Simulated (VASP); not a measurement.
# Sn3As: relaxation of cell and atoms with PBE

The system is Sn3As.

```
CELL_PARAMETERS angstrom
0.00000 3.94844 3.94844
3.94844 0.00000 3.94844
3.94844 3.94844 0.00000
ATOMIC_POSITIONS crystal
Sn 0.75000 0.75000 0.75000
Sn 0.50000 0.50000 0.50000
Sn 0.25000 0.25000 0.25000
As 0.00000 0.00000 0.00000
```

| Item | Value |
| --- | --- |
| Program | VASP 6.6.1 |
| Task | relaxation of cell and atoms |
| Functional | PBE |
| Potentials or basis | VASP PAW PBE potentials, release 64 (Sn_d, As) |
| Cutoff | 600 eV |
| k mesh | 4 × 4 × 4 |
| Occupations | gaussian, width 0.1 eV |
| Spin | no spin polarisation |
| Dipole correction | no |
| Further INCAR settings | ALGO = Normal; EDIFF = 1e-06; IBRION = 2; EDIFFG = -0.04; NSW = 90; ISIF = 3 |

```json
{"Relaxed volume": "24.73 Å³/atom", "Relaxed cell": "a = 5.191 Å, b = 5.191 Å, c = 5.191 Å, α = 60.00°, β = 60.00°, γ = 60.00°", "Space group after relaxing (to 0.05 Å)": "Fm-3m (No. 225)", "Energy gained by relaxing": "171.4 meV/atom", "Ionic steps": "3", "Pressure after relaxing": "-0.1 GPa"}
```

The path:
```tsv
step	energy change (eV)	largest force (eV/Å)	pressure (GPa)	volume (Å³)
1	0.0000	0.0000	-7.05	123.11
2	-0.6804	0.0000	-0.94	100.52
3	-0.6855	0.0000	-0.08	98.94
```

Final structure:
```yaml
crystal:
  lattice:
    - [0.00000, 3.67093, 3.67093]
    - [3.67093, 0.00000, 3.67093]
    - [3.67093, 3.67093, 0.00000]
  atoms:
    - { symbol: Sn, position: [0.75000, 0.75000, 0.75000] }
    - { symbol: Sn, position: [0.50000, 0.50000, 0.50000] }
    - { symbol: Sn, position: [0.25000, 0.25000, 0.25000] }
    - { symbol: As, position: [0.00000, 0.00000, 0.00000] }
```

Levels at points of the mesh, in eV from the Fermi level:
| k point | band 20 | band 21 | band 22 | band 23 | band 24 | band 25 | band 26 | band 27 | band 28 |
| --- | --- | --- | --- | --- | --- | --- | --- | --- | --- |
| (0.00, 0.00, 0.00) | -2.52 | -2.52 | -2.52 | -1.70 | -1.70 | -1.70 | -0.87 | -0.87 | -0.87 |
| (0.50, 0.00, 0.00) | -3.21 | -3.21 | -2.63 | -2.63 | -0.07 | 0.40 | 2.42 | 2.42 | 3.27 |
| (0.50, 0.50, 0.00) | -5.10 | -5.10 | 0.78 | 1.11 | 1.11 | 1.28 | 2.59 | 2.59 | 3.19 |

Run time: 86 s on 1 thread of Oxide Virtual Turin-like Processor, on a shared host, peak memory 0.3 GiB.

Caveat: the volume moved by over 15 % at a fixed basis, so the end points are rough; the bands computed are all filled at some k points, so no gap is given; spin-orbit coupling is left out, which moves the levels of the heavy elements.

Refining the calculation:

The output of the VASP run above holds a warning:

```
Your highest band is occupied at some k-points! Unless you are
performing a calculation for an insulator or semiconductor, without
unoccupied bands, you have included TOO FEW BANDS!! Please increase
the parameter NBANDS in file INCAR to ensure that the highest band
is unoccupied at all k-points. It is always recommended to include
a few unoccupied bands to accelerate the convergence of
molecular-dynamics runs (even for insulators or semiconductors),
since the presence of unoccupied bands improves wavefunction
prediction and helps to suppress 'band-crossings'.
```

With 28 bands the highest one wasn't always empty. A run without an empty band can't tell whether further states should be occupied, and if they should, its results are off.

The run was repeated with this line in the INCAR, and nothing else changed:

```
NBANDS = 40
```

The warning no longer appears.

|  | first run | second run |
| --- | --- | --- |
| relaxed volume per atom (Å³) | 24.73 | 24.74 |
| relaxed length of the first cell vector (Å) | 5.191 | 5.192 |

Here the values hardly move, which could only be known by checking.

Both runs used VASP 6.6.1, the later one in a build with local bug fixes. The second took 110 s on one core of an Intel Xeon 6975P-C, on a shared host.

Command line:

```sh
cat potpaw_PBE.64/Sn_d/POTCAR potpaw_PBE.64/As/POTCAR > POTCAR
mpirun -np 1 vasp_std > vasp.out
```
